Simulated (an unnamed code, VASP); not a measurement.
# SnTeSe: VASP beside the unnamed code, part 2 of 2

One calculation is typed for both programs; each brings its own data sets. How far apart do they land? The cell is taken from a series of runs on this material, whose earlier steps may have relaxed, scaled, displaced or heated it; both programs get it as it stands.

VASP 6.6.1 and the unnamed code.

So far: Starting point; the unnamed code: zone-centre phonons, PBE.

### 3. VASP: zone-centre phonons, PBE

Level of this step: PBE; plane waves and PAW (Sn_d, Se, Te) (VASP).

The same cell, functional, mesh and smearing now go to VASP, with its own data sets.

Lines of VASP's logs that name or quote its potential files are left out.

Contents of INCAR:

```
SYSTEM = SnTeSe
PREC = Accurate
ENCUT = 500
EDIFF = 1E-08
NELM = 120
ISMEAR = 1
SIGMA = 0.2
LREAL = .FALSE.
ALGO = Normal
GGA = PE
NBANDS = 19
LORBIT = 11
LWAVE = .FALSE.
LCHARG = .FALSE.
ISIF = 2
LDIPOL = .TRUE.
IDIPOL = 3
DIPOL = 0.5 0.5 0.332
LVHAR = .TRUE.
IBRION = 8
LASPH = .TRUE.
GGA_COMPAT = .FALSE.
NELMDL = -8
KPAR = 2
```

Contents of POSCAR:

```
SnTeSe
1.0
    3.9926122787      0.0000000000      0.0000000000
   -1.9963061393      3.6305888438      0.0000000000
    0.0000000000      0.0000000000     30.0000000000
Sn Se Te
1 1 1
Direct
    0.9966582674      0.9933165347      0.3350741946
    0.3335586389      0.6671172778      0.3862865004
    0.6697830937      0.3395661874      0.2753059715
```

Contents of KPOINTS:

```
Automatic mesh
0
Gamma
12 12 1
0 0 0
```

PAW data sets: Sn_d, Se and Te (PBE family, release 64).

On the command line:

```sh
> mpirun -np 2 vasp_std
```

Numbers of over 12 decimals in the logs are rounded to 6 here.

Output:

```text
[banner, memory and clock lines left out]
running    2 mpi-ranks, on    1 nodes
 distrk:  each k-point on    1 cores,    2 groups
 distr:  one band on    1 cores,    1 groups

 POSCAR found type information on POSCAR SnSeTe
 POSCAR found :  3 types and       3 ions
 LDA part: xc-table for (Slater+PW92), standard interpolation
 POSCAR, INCAR and KPOINTS ok, starting setup
 FFT: planning ... GRIDC
 FFT: planning ... GRID_SOFT
 FFT: planning ... GRID
 WAVECAR not read
 entering main loop
       N       E                     dE             d eps       ncg     rms          rms(c)
DAV:   1     0.163193138915E+03    0.16319E+03   -0.98516E+03  1978   0.959E+02
DAV:   2     0.726247773777E+01   -0.15593E+03   -0.15288E+03  2190   0.208E+02
DAV:   3    -0.106132047744E+02   -0.17876E+02   -0.17776E+02  2108   0.797E+01
[... 7 lines left out ...]
DAV:  11    -0.109736389126E+02    0.10786E-01   -0.12811E-01  1922   0.165E+00    0.339E-01
DAV:  12    -0.109725904164E+02    0.10485E-02   -0.71626E-03  2071   0.671E-01    0.219E-01
DAV:  13    -0.109726338099E+02   -0.43393E-04   -0.27677E-03  2010   0.225E-01    0.101E-01
DAV:  14    -0.109726257166E+02    0.80932E-05   -0.95184E-04  2188   0.158E-01    0.360E-02
[...]
DAV:  24    -0.109728074672E+02   -0.20809E-05   -0.33571E-08  1754   0.498E-04    0.237E-04
DAV:  25    -0.109728083264E+02   -0.85928E-06   -0.12141E-08  1844   0.383E-04    0.198E-04
DAV:  26    -0.109728086182E+02   -0.29177E-06   -0.48064E-10  1839   0.157E-04    0.180E-04
DAV:  27    -0.109728088444E+02   -0.22622E-06   -0.80535E-11  1578   0.119E-04    0.410E-05
DAV:  28    -0.109728089617E+02   -0.11729E-06    0.65824E-10  1798   0.844E-05    0.781E-05
DAV:  29    -0.109728090104E+02   -0.48728E-07    0.10578E-09  1674   0.548E-05    0.346E-05
DAV:  30    -0.109728090309E+02   -0.20444E-07    0.12265E-09  1727   0.372E-05    0.166E-05
DAV:  31    -0.109728090405E+02   -0.95720E-08    0.12900E-09  1503   0.249E-05
   1 F= -.10972809E+02 E0= -.10973420E+02  d E =0.183355E-02
 Linear response reoptimize wavefunctions to high precision
DAV:   1    -0.109728090430E+02   -0.25593E-08    0.13163E-09  1750   0.130E-05
DAV:   2    -0.109728090429E+02    0.87311E-10    0.13179E-09  1192   0.488E-06
DAV:   3    -0.109728090430E+02   -0.80036E-10    0.13156E-09  1135   0.310E-06
 Linear response DOF=           9
 Linear response progress:
  Degree of freedom:   1/  9
       N       E                     dE             d eps       ncg     rms          rms(c)
RMM:   1    -0.210157873776E+00   -0.21016E+00    0.58954E-01  3326   0.124E+01
RMM:   2    -0.215513582562E+00   -0.53557E-02   -0.14604E-02  5093   0.861E-01    0.773E-02
RMM:   3    -0.215409682398E+00    0.10390E-03   -0.12531E-03  5565   0.242E-01    0.404E-02
RMM:   4    -0.215186405597E+00    0.22328E-03   -0.12395E-04  5749   0.778E-02    0.200E-02
RMM:   5    -0.215064828623E+00    0.12158E-03   -0.21258E-05  5507   0.328E-02    0.522E-03
RMM:   6    -0.215066022941E+00   -0.11943E-05   -0.28311E-06  6265   0.126E-02    0.265E-03
RMM:   7    -0.215076345159E+00   -0.10322E-04   -0.74424E-08  6026   0.490E-03    0.387E-04
RMM:   8    -0.215075108316E+00    0.12368E-05    0.50485E-07  6328   0.195E-03    0.251E-04
RMM:   9    -0.215076340197E+00   -0.12319E-05    0.44797E-07  6096   0.863E-04    0.560E-05
RMM:  10    -0.215076762719E+00   -0.42252E-06    0.37966E-07  6483   0.405E-04    0.191E-05
RMM:  11    -0.215076774983E+00   -0.12263E-07    0.25973E-07  6345   0.193E-04    0.137E-05
RMM:  12    -0.215076782997E+00   -0.80141E-08    0.16145E-07  6223   0.103E-04    0.414E-06
[...]
RMM:   7    -0.800956967693E-01   -0.54342E-05   -0.65830E-08  5796   0.125E-03    0.381E-04
RMM:   8    -0.800973382671E-01   -0.16415E-05   -0.16784E-08  5838   0.459E-04    0.866E-05
RMM:   9    -0.800974732135E-01   -0.13495E-06    0.27438E-09  6186   0.157E-04    0.410E-05
RMM:  10    -0.800973809186E-01    0.92295E-07    0.94276E-09  5605   0.781E-05    0.936E-06
RMM:  11    -0.800974248564E-01   -0.43938E-07   -0.14012E-08  6247   0.272E-05    0.610E-06
RMM:  12    -0.800974538062E-01   -0.28950E-07    0.18454E-09  5794   0.113E-05    0.191E-06
RMM:  13    -0.800974558584E-01   -0.20522E-08    0.48206E-09  5715   0.398E-06    0.760E-07
 first order change of Fermi-energy  -0.41757E-03
 force on displaced ion       2 direction 1 :  -2.215  -0.003   0.001
 Linear response progress:
  Degree of freedom:   5/  9
       N       E                     dE             d eps       ncg     rms          rms(c)
RMM:   1    -0.812854834584E-01   -0.81285E-01    0.83945E-02  3736   0.134E+00
RMM:   2    -0.804743193880E-01    0.81116E-03   -0.27103E-03  2801   0.254E-01    0.827E-02
[...]
RMM:   7    -0.102895592022E+00   -0.10057E-03   -0.88950E-06  3258   0.108E-02    0.224E-03
RMM:   8    -0.102902091333E+00   -0.64993E-05   -0.78086E-07  3432   0.325E-03    0.177E-03
RMM:   9    -0.102951281486E+00   -0.49190E-04   -0.16654E-06  2993   0.362E-03    0.131E-03
RMM:  10    -0.102962664008E+00   -0.11383E-04   -0.62203E-07  3258   0.172E-03    0.516E-04
RMM:  11    -0.102977853931E+00   -0.15190E-04   -0.82438E-07  2972   0.192E-03    0.331E-04
RMM:  12    -0.102977686490E+00    0.16744E-06    0.15525E-07  3451   0.617E-04    0.233E-04
RMM:  13    -0.102978218081E+00   -0.53159E-06   -0.38277E-07  3098   0.919E-04    0.157E-04
RMM:  14    -0.102977513976E+00    0.70411E-06   -0.22602E-08  3480   0.254E-04    0.551E-05
[...]
RMM:  18    -0.102974801414E+00    0.55260E-07    0.42611E-08  3462   0.347E-05    0.687E-06
RMM:  19    -0.102974742185E+00    0.59229E-07    0.23941E-08  3225   0.222E-05    0.365E-06
RMM:  20    -0.102974797044E+00   -0.54858E-07   -0.36668E-09  3146   0.971E-06    0.124E-06
RMM:  21    -0.102974881068E+00   -0.84024E-07    0.80433E-10  2983   0.796E-06    0.173E-06
RMM:  22    -0.102974963060E+00   -0.81992E-07    0.43620E-09  3068   0.468E-06    0.899E-07
RMM:  23    -0.102975024461E+00   -0.61401E-07    0.11512E-09  2918   0.367E-06    0.856E-07
RMM:  24    -0.102975036989E+00   -0.12528E-07    0.91867E-10  2266   0.274E-06    0.353E-07
RMM:  25    -0.102975039795E+00   -0.28063E-08   -0.86194E-10  1939   0.219E-06    0.868E-08
 first order change of Fermi-energy  -0.50436E+00
 force on displaced ion       2 direction 3 :   0.000   0.423  -7.735
 Linear response progress:
  Degree of freedom:   7/  9
       N       E                     dE             d eps       ncg     rms          rms(c)
RMM:   1    -0.438120823214E-01   -0.43812E-01    0.31706E-02  6334   0.872E-01
RMM:   2    -0.436177972531E-01    0.19429E-03   -0.19931E-03  5006   0.230E-01    0.620E-02
RMM:   3    -0.437334267515E-01   -0.11563E-03   -0.13971E-04  5454   0.679E-02    0.411E-02
RMM:   4    -0.438617783124E-01   -0.12835E-03   -0.22019E-05  5554   0.285E-02    0.124E-02
RMM:   5    -0.439110584903E-01   -0.49280E-04   -0.22268E-06  5938   0.103E-02    0.301E-03
RMM:   6    -0.439117336051E-01   -0.67511E-06   -0.21118E-07  5627   0.354E-03    0.516E-04
RMM:   7    -0.439136855475E-01   -0.19519E-05   -0.55553E-09  5843   0.986E-04    0.231E-04
RMM:   8    -0.439143934503E-01   -0.70790E-06    0.90605E-09  5620   0.371E-04    0.386E-05
RMM:   9    -0.439143876363E-01    0.58140E-08    0.56208E-09  6198   0.119E-04    0.189E-05
 first order change of Fermi-energy   0.12898E-03
 force on displaced ion       3 direction 1 :  -1.720   0.002  -0.002
 Linear response progress:
  Degree of freedom:   8/  9
       N       E                     dE             d eps       ncg     rms          rms(c)
RMM:   1    -0.447588053209E-01   -0.44759E-01    0.36085E-02  3680   0.895E-01
RMM:   2    -0.445815129076E-01    0.17729E-03   -0.21243E-03  2932   0.229E-01    0.651E-02
RMM:   3    -0.446846253202E-01   -0.10311E-03   -0.14452E-04  3245   0.684E-02    0.434E-02
RMM:   4    -0.448066184748E-01   -0.12199E-03   -0.25118E-05  3221   0.292E-02    0.131E-02
RMM:   5    -0.448586539845E-01   -0.52036E-04   -0.41248E-06  3295   0.118E-02    0.380E-03
RMM:   6    -0.448560753323E-01    0.25787E-05   -0.55537E-07  3100   0.408E-03    0.211E-03
RMM:   7    -0.448570413092E-01   -0.96598E-06   -0.92989E-08  3238   0.223E-03    0.437E-04
RMM:   8    -0.448585890428E-01   -0.15477E-05   -0.22774E-08  3394   0.654E-04    0.198E-04
RMM:   9    -0.448593734181E-01   -0.78438E-06   -0.93941E-09  3228   0.306E-04    0.410E-05
RMM:  10    -0.448593872057E-01   -0.13788E-07    0.11823E-07  3517   0.106E-04    0.244E-05
RMM:  11    -0.448593677063E-01    0.19499E-07    0.22971E-08  3396   0.706E-05    0.121E-05
RMM:  12    -0.448594221494E-01   -0.54443E-07   -0.22016E-08  3527   0.466E-05    0.864E-06
RMM:  13    -0.448594287102E-01   -0.65608E-08   -0.13969E-08  3301   0.407E-05    0.451E-06
 first order change of Fermi-energy   0.25803E+00
 force on displaced ion       3 direction 2 :  -0.000  -2.208  -0.284
 Linear response progress:
  Degree of freedom:   9/  9
       N       E                     dE             d eps       ncg     rms          rms(c)
RMM:   1    -0.782370958889E-01   -0.78237E-01    0.42259E-02  3732   0.129E+00
RMM:   2    -0.698618150828E-01    0.83753E-02   -0.74147E-03  3251   0.407E-01    0.175E-01
RMM:   3    -0.687539713460E-01    0.11078E-02   -0.47247E-03  3225   0.249E-01    0.139E-01
[... 8 lines left out ...]
RMM:  12    -0.677984292324E-01   -0.87537E-06   -0.19460E-07  3390   0.691E-04    0.175E-04
RMM:  13    -0.677986855391E-01   -0.25631E-06   -0.59843E-07  3036   0.913E-04    0.804E-05
RMM:  14    -0.677980423951E-01    0.64314E-06    0.10702E-07  3468   0.298E-04    0.590E-05
[...]
RMM:  18    -0.677955789165E-01    0.18267E-06    0.77126E-09  3254   0.444E-05    0.531E-06
RMM:  19    -0.677955206198E-01    0.58297E-07    0.23568E-08  3346   0.216E-05    0.208E-06
RMM:  20    -0.677955709903E-01   -0.50371E-07    0.32198E-08  3235   0.924E-06    0.131E-06
RMM:  21    -0.677956650186E-01   -0.94028E-07   -0.21915E-10  2930   0.754E-06    0.114E-06
RMM:  22    -0.677957279010E-01   -0.62882E-07   -0.68273E-09  3012   0.373E-06    0.660E-07
RMM:  23    -0.677957793600E-01   -0.51459E-07    0.22913E-09  2751   0.318E-06    0.291E-07
RMM:  24    -0.677957916764E-01   -0.12316E-07    0.99652E-10  2306   0.200E-06    0.212E-07
RMM:  25    -0.677957984213E-01   -0.67449E-08   -0.11572E-10  1848   0.154E-06    0.651E-08
 first order change of Fermi-energy  -0.11157E+01
 force on displaced ion       3 direction 3 :  -0.000  -0.314  -6.353
 Linear response finished
```

OUTCAR, selected parts (step 3):

```text
ion  position               nearest neighbor table
   1  0.997  0.993  0.335-   2 2.78   2 2.78   2 2.89   3 2.96   3 2.96   3 2.97
   2  0.334  0.667  0.386-   1 2.78   1 2.78   1 2.89
   3  0.670  0.340  0.275-   1 2.96   1 2.96   1 2.97

  LATTYP: Found a base centered orthorhombic cell.
 ALAT       =     3.9926122787
 B/A-ratio  =     1.8186533479
 C/A-ratio  =     7.5138776084

 Subroutine GETGRP returns: Found  2 space group operations
 (whereof  2 operations were pure point group operations)

The static configuration has the point symmetry C_1h.

 Found     43 irreducible k-points:

   k-points           NKPTS =     43   k-points in BZ     NKDIM =     43   number of bands    NBANDS=     19

   dimension x,y,z NGX =    30 NGY =   30 NGZ =  224
   dimension x,y,z NGXF=    60 NGYF=   60 NGZF=  448

   ENCUT  =  500.0 eV  36.75 Ry    6.06 a.u.   7.28  7.55 54.70*2*pi/ulx,y,z

   NELECT =      26.0000    total number of electrons

 k-points in reciprocal lattice and weights: Automatic mesh
   0.00000000  0.00000000  0.00000000       0.007
   0.08333333 -0.00000000  0.00000000       0.028
   0.16666667 -0.00000000  0.00000000       0.028
   0.25000000  0.00000000  0.00000000       0.028
   0.33333333  0.00000000  0.00000000       0.028
   0.41666667  0.00000000  0.00000000       0.028
   0.50000000  0.00000000  0.00000000       0.014
   0.00000000  0.08333333  0.00000000       0.014
   0.08333333  0.08333333  0.00000000       0.028
[...]
0.16666667  0.41666667  0.00000000       0.014
   0.00000000  0.50000000  0.00000000       0.007

 dipolmoment           0.000000      0.000000      0.031026 electrons x Angstroem

 average (electrostatic) potential at core
       1-110.4845       2 -61.2145       3 -97.1403

  Total       -0.7326709     -1.6303201      0.0229353     -0.0000000     -0.0016760     -0.0000000
  in kB       -2.6993802     -6.0065903      0.0845006     -0.0000000     -0.0061750     -0.0000000
  external PRESSURE =      -2.8738233 kB  Pullay stress =       0.0000000 kB

  energy-cutoff  :      500.00
  volume of cell :      434.87
      direct lattice vectors                 reciprocal lattice vectors
     3.992612279  0.000000000  0.000000000     0.250462587  0.137718707  0.000000000
    -1.996306139  3.630588844  0.000000000     0.000000000  0.275437413  0.000000000
     0.000000000  0.000000000 30.000000000     0.000000000  0.000000000  0.033333333

 POSITION                                       TOTAL-FORCE (eV/Angst)
 -----------------------------------------------------------------------------------
      1.99631      3.60632     10.05223         0.000000      0.000046     -0.003449
      0.00000      2.42203     11.58860        -0.000000     -0.000422      0.012178
      1.99631      1.23283      8.25918         0.000000      0.000376     -0.008728
 -----------------------------------------------------------------------------------
    total drift:                                0.000000     -0.000639     -0.000502

 Eigenvectors and eigenvalues of the dynamical matrix
 ----------------------------------------------------

   1 f  =    5.883243 THz    36.965504 2PiTHz  196.243852 cm-1    24.331126 meV
             X         Y         Z           dx          dy          dz
      1.996306  3.606324 10.052226     0.000000    0.045505   -0.572902
      0.000000  2.422029 11.588595    -0.000000   -0.070450    0.781773
      1.996306  1.232825  8.259179     0.000000    0.011753    0.231177

   2 f  =    3.859963 THz    24.252865 2PiTHz  128.754518 cm-1    15.963519 meV
             X         Y         Z           dx          dy          dz
      1.996306  3.606324 10.052226     0.000000    0.098147    0.273435
      0.000000  2.422029 11.588595    -0.000000   -0.010441    0.444293
      1.996306  1.232825  8.259179    -0.000000   -0.087102   -0.842917

   3 f  =    3.547346 THz    22.288634 2PiTHz  118.326737 cm-1    14.670639 meV
             X         Y         Z           dx          dy          dz
      1.996306  3.606324 10.052226    -0.737843   -0.000000    0.000000
      0.000000  2.422029 11.588595     0.641545    0.000000    0.000000
      1.996306  1.232825  8.259179     0.209779    0.000000   -0.000000

   4 f  =    3.058740 THz    19.218630 2PiTHz  102.028584 cm-1    12.649926 meV
             X         Y         Z           dx          dy          dz
      1.996306  3.606324 10.052226     0.000000   -0.784950    0.017597
      0.000000  2.422029 11.588595    -0.000000    0.445318    0.114223
      1.996306  1.232825  8.259179    -0.000000    0.408448   -0.073206

   5 f  =    2.427861 THz    15.254703 2PiTHz   80.984737 cm-1    10.040823 meV
             X         Y         Z           dx          dy          dz
      1.996306  3.606324 10.052226    -0.000000   -0.076863    0.014454
      0.000000  2.422029 11.588595    -0.000000   -0.743507   -0.037362
      1.996306  1.232825  8.259179     0.000000    0.657906   -0.082729

   6 f  =    2.201288 THz    13.831102 2PiTHz   73.427071 cm-1     9.103792 meV
             X         Y         Z           dx          dy          dz
      1.996306  3.606324 10.052226     0.297618   -0.000000    0.000000
      0.000000  2.422029 11.588595     0.588180   -0.000000   -0.000000
      1.996306  1.232825  8.259179    -0.751976    0.000000   -0.000000

   7 f/i=    0.003549 THz     0.022299 2PiTHz    0.118384 cm-1     0.014678 meV
             X         Y         Z           dx          dy          dz
      1.996306  3.606324 10.052226    -0.000000   -0.604879    0.000922
      0.000000  2.422029 11.588595    -0.000000   -0.491795    0.000675
      1.996306  1.232825  8.259179    -0.000000   -0.626304    0.001034

   8 f/i=    0.006877 THz     0.043212 2PiTHz    0.229407 cm-1     0.028443 meV
             X         Y         Z           dx          dy          dz
      1.996306  3.606324 10.052226     0.605814   -0.000000   -0.000000
      0.000000  2.422029 11.588595     0.492407   -0.000000   -0.000000
      1.996306  1.232825  8.259179     0.624920   -0.000000   -0.000000

   9 f/i=    1.264465 THz     7.944869 2PiTHz   42.178019 cm-1     5.229406 meV
             X         Y         Z           dx          dy          dz
      1.996306  3.606324 10.052226    -0.000000   -0.019052   -0.772332
      0.000000  2.422029 11.588595     0.000000    0.044207   -0.420704
      1.996306  1.232825  8.259179    -0.000000   -0.018684   -0.473122

 ELASTIC MODULI CONTR FROM IONIC RELAXATION (kBar)
 Direction    XX          YY          ZZ          XY          YZ          ZX
 --------------------------------------------------------------------------------
 XX         -60.6152    -27.3599    -76.0570     -0.0000      3.0894      0.0000
 YY         -27.3599    -26.4055    -52.5486     -0.0000     -5.0761     -0.0000
 ZZ         -76.0570    -52.5486   -136.2976     -0.0000     -7.1302     -0.0000
 XY          -0.0000     -0.0000     -0.0000     -0.4398     -0.0000     -4.4037
 YZ           3.0894     -5.0761     -7.1302     -0.0000    -25.5852     -0.0000
 ZX           0.0000     -0.0000     -0.0000     -4.4037     -0.0000    -57.4397
 --------------------------------------------------------------------------------

 vacuum level on the upper side and lower side of the slab         2.319         1.931
```

Energies printed during the response cycles are not total energies of the cell.

### 4. Side by side

Known differences besides the potentials themselves: the unnamed code cuts the interaction across the vacuum, VASP repeats the sheet with a dipole correction (LDIPOL); the data sets hold 46 valence electrons in the unnamed code (on its PAW soft_1 files) and 26 in VASP; the cutoff is 420 eV in the unnamed code and 500 eV in VASP. Total energies have different zeros and are not compared.

Both answers:

```
                              quantity  unnamed  VASP  difference
frequency 1 of the sorted lists (cm⁻¹)     0.0  -42.2       +42.2
```

That frequency is where the two lists differ most. Here are all the zone-centre modes by rising frequency (cm⁻¹; imaginary ones negative). Three are rigid translations and should lie at zero:

```
program                                                      modes
 unnamed     0.0, 0.0, 0.0, 73.5, 80.8, 101.9, 118.5, 132.1, 201.7
   VASP  -42.2, -0.2, -0.1, 73.4, 81.0, 102.0, 118.3, 128.8, 196.2
```

Not compared: the zone-centre modes one by one (VASP has an acoustic mode far from zero). Where the cell holds vacuum, a pressure given here is an average over it and none of the material.

### 5. What came out

| Property | Result |
| --- | --- |
| difference in frequency 1 of the sorted lists (zone-centre phonons, PBE) | 42 cm⁻¹ |

The difference in frequency 1 of the sorted lists is 42 cm⁻¹ (zone-centre phonons, PBE). The data sets hold unlike numbers of valence electrons (46 in the unnamed code and 26 in VASP), so part of the differences may come from the potentials. What causes the difference of the zone-centre phonons, PBE pair stays open here. How closely two codes agree says nothing of how well the functional describes the real material.

### A fault in the set-up: the dipole correction in a response run

The input of VASP's phonon run in step 3 combines linear response (IBRION = 8) with the dipole correction (LDIPOL). VASP doesn't warn of that, but in this version the combination can spoil the modes that move atoms along the normal. The modes show it: a free slab can be moved in any direction at no cost, so three of them must be zero, yet only two lie within 10 cm⁻¹ of zero.

The rerun leaves the dipole correction out. Changes to INCAR:

```diff
-LDIPOL = .TRUE.
-IDIPOL = 3
-DIPOL = 0.5 0.5 0.332
-LVHAR = .TRUE.
-KPAR = 2
+KPAR = 16
```

KPAR shares the k points among the ranks. The runs side by side:

| run | LDIPOL |
| --- | --- |
| first run | on |
| rerun | off |
| finite displacements | on |

The modes in cm⁻¹, with imaginary ones negative and each column sorted, so that a row need not be the same vibration throughout:

| no. | first run | rerun | finite displacements | unnamed code, unchanged |
| --- | --- | --- | --- | --- |
| 1 | -42.2 | -0.2 | -0.1 | 0.0 |
| 2 | -0.2 | -0.2 | -0.1 | 0.0 |
| 3 | -0.1 | -0.1 | -0.1 | 0.0 |
| 4 | 73.4 | 73.4 | 73.5 | 73.5 |
| 5 | 81.0 | 81.0 | 80.9 | 80.8 |
| 6 | 102.0 | 101.9 | 102.0 | 101.9 |
| 7 | 118.3 | 118.3 | 118.5 | 118.5 |
| 8 | 128.8 | 132.3 | 132.3 | 132.1 |
| 9 | 196.2 | 202.2 | 202.3 | 201.7 |

Finite displacements (IBRION = 6) are an independent check, and do work with the dipole correction. Row by row, the rerun and that check differ by at most 0.3 cm⁻¹. Differences are taken before rounding. The first run was on 2 MPI ranks of Intel Xeon Platinum 8259CL at 2.50GHz (Skylake/Cascade Lake), shared host. The new runs used another build of VASP 6.6.1, on 16 MPI ranks of AMD EPYC (Zen 3) in a virtual machine, shared host.

Row by row, the first run and the rerun differ most at no. 1 (-42.2 against -0.2 cm⁻¹) and no. 9 (196.2 against 202.2 cm⁻¹). Row by row, the rerun and the unnamed code differ by at most 0.5 cm⁻¹. The new values replace the first ones. The other numbers above are still those of the first settings.

[Lines on the potential files, build, host, timing and source positions are cut from VASP's logs without a mark.]

[Logs are printed without paths, hosts, clocks, repeated set-up lines and the standing remarks that a program may print on its own settings, such as how far it seeks lower states.]

[Hosts, paths, dates, database ids (printed as entryN), source tags and the programs' standing remarks are cut or masked in the printed files.]

[VASP runs that did not converge can be left out without a line of their own.]
